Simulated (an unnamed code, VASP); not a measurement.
# Ba4Ti4SO11 in VASP and in the unnamed code

```xyz
20
Lattice="-4.0060 4.0060 4.0060 4.0060 -4.0060 4.0060 4.0060 4.0060 -4.0060" Properties=species:S:1:pos:R:3 pbc="T T T"
Ba    2.0030    2.0291    2.0291
Ba    2.0030    2.0291   -2.0291
Ba    2.0030   -2.0291    2.0291
Ba   -2.0030    1.9769    1.9769
Ti   -0.1712    0.0000    0.0000
Ti    0.0000    0.0000    4.0060
Ti    0.0000    4.0060    0.0000
Ti    4.1772    0.0000    0.0000
S     2.0030    0.0000    0.0000
O     2.0030    0.0000    4.0060
O     2.0030    4.0060    0.0000
O     6.0090    0.0000    0.0000
O    -0.0903    2.0109    0.0000
O     0.0903    1.9951    4.0060
O    -0.0903    6.0011    0.0000
O     4.0963    2.0109    0.0000
O    -0.0903    0.0000    2.0109
O    -0.0903    0.0000    6.0011
O     0.0903    4.0060    1.9951
O     4.0963    0.0000    2.0109
```

Alike in both runs: functional PBE; k mesh 3 × 3 × 3; occupations fermi-dirac, width 0.01 eV; no spin polarisation.

The unnamed code relaxed the structure, and its values are those at the end. VASP's run is a single point on that final structure, the one shown.

|  | VASP | unnamed code |
| --- | --- | --- |
| version | VASP 6.6.1 | unnamed code |
| potentials or method | VASP PAW PBE potentials, release 64 (Ba_sv, Ti_sv, S, O_h) | plane-wave PAW, scalar-relativistic |
| plane-wave cutoff (eV) | 1000 | 420 |
| valence electrons in the cell | 160 | 160 |

|  | VASP | unnamed code | unnamed code less VASP |
| --- | --- | --- | --- |
| gap on the k mesh at the Fermi level (eV) | 1.15 | 1.17 | +0.020 |
| rms of the force components (eV/Å) | 0.017 | 0.005 | -0.0128 |

With one functional, cell and mesh, what is left measures potentials, basis and numerics. The unnamed code's warnings: stress scf threshold loose.

Neither program's run includes spin-orbit coupling.

A closer look at the VASP input:

A setting needs another look in the VASP run above. LREAL = Auto evaluates the projectors on a real-space grid. That approximation is meant to save time in large cells, and LREAL = .FALSE. avoids its error.

So the calculation was run again with this line in the INCAR, and nothing else changed:

```
LREAL = .FALSE.
```

|  | first run | second run |
| --- | --- | --- |
| energy per atom, σ → 0 (eV) | -7.6968 | -7.6937 |
| pressure (GPa) | 13.78 | 14.36 |
| gap on the k mesh (eV) | 1.15 | 1.15 |
| largest force on an atom (eV/Å) | 0.043 | 0.060 |

With the change the pressure rises by 0.58 GPa and the energy per atom rises by 0.0031 eV. As far as this setting goes, the second run's values are the better ones. The other settings and the input cell are as before, and weren't tested.

Both runs used VASP 6.6.1, the later one in a build with local bug fixes that don't change this comparison.

Command lines:

- VASP: `mpirun -np 1 vasp_std > vasp.out`
- unnamed code: `dft run input.yaml --threads 1 --pin off --max-ram 3072MiB --backend cpu --events-out ev --progress --plain --runs-dir out`
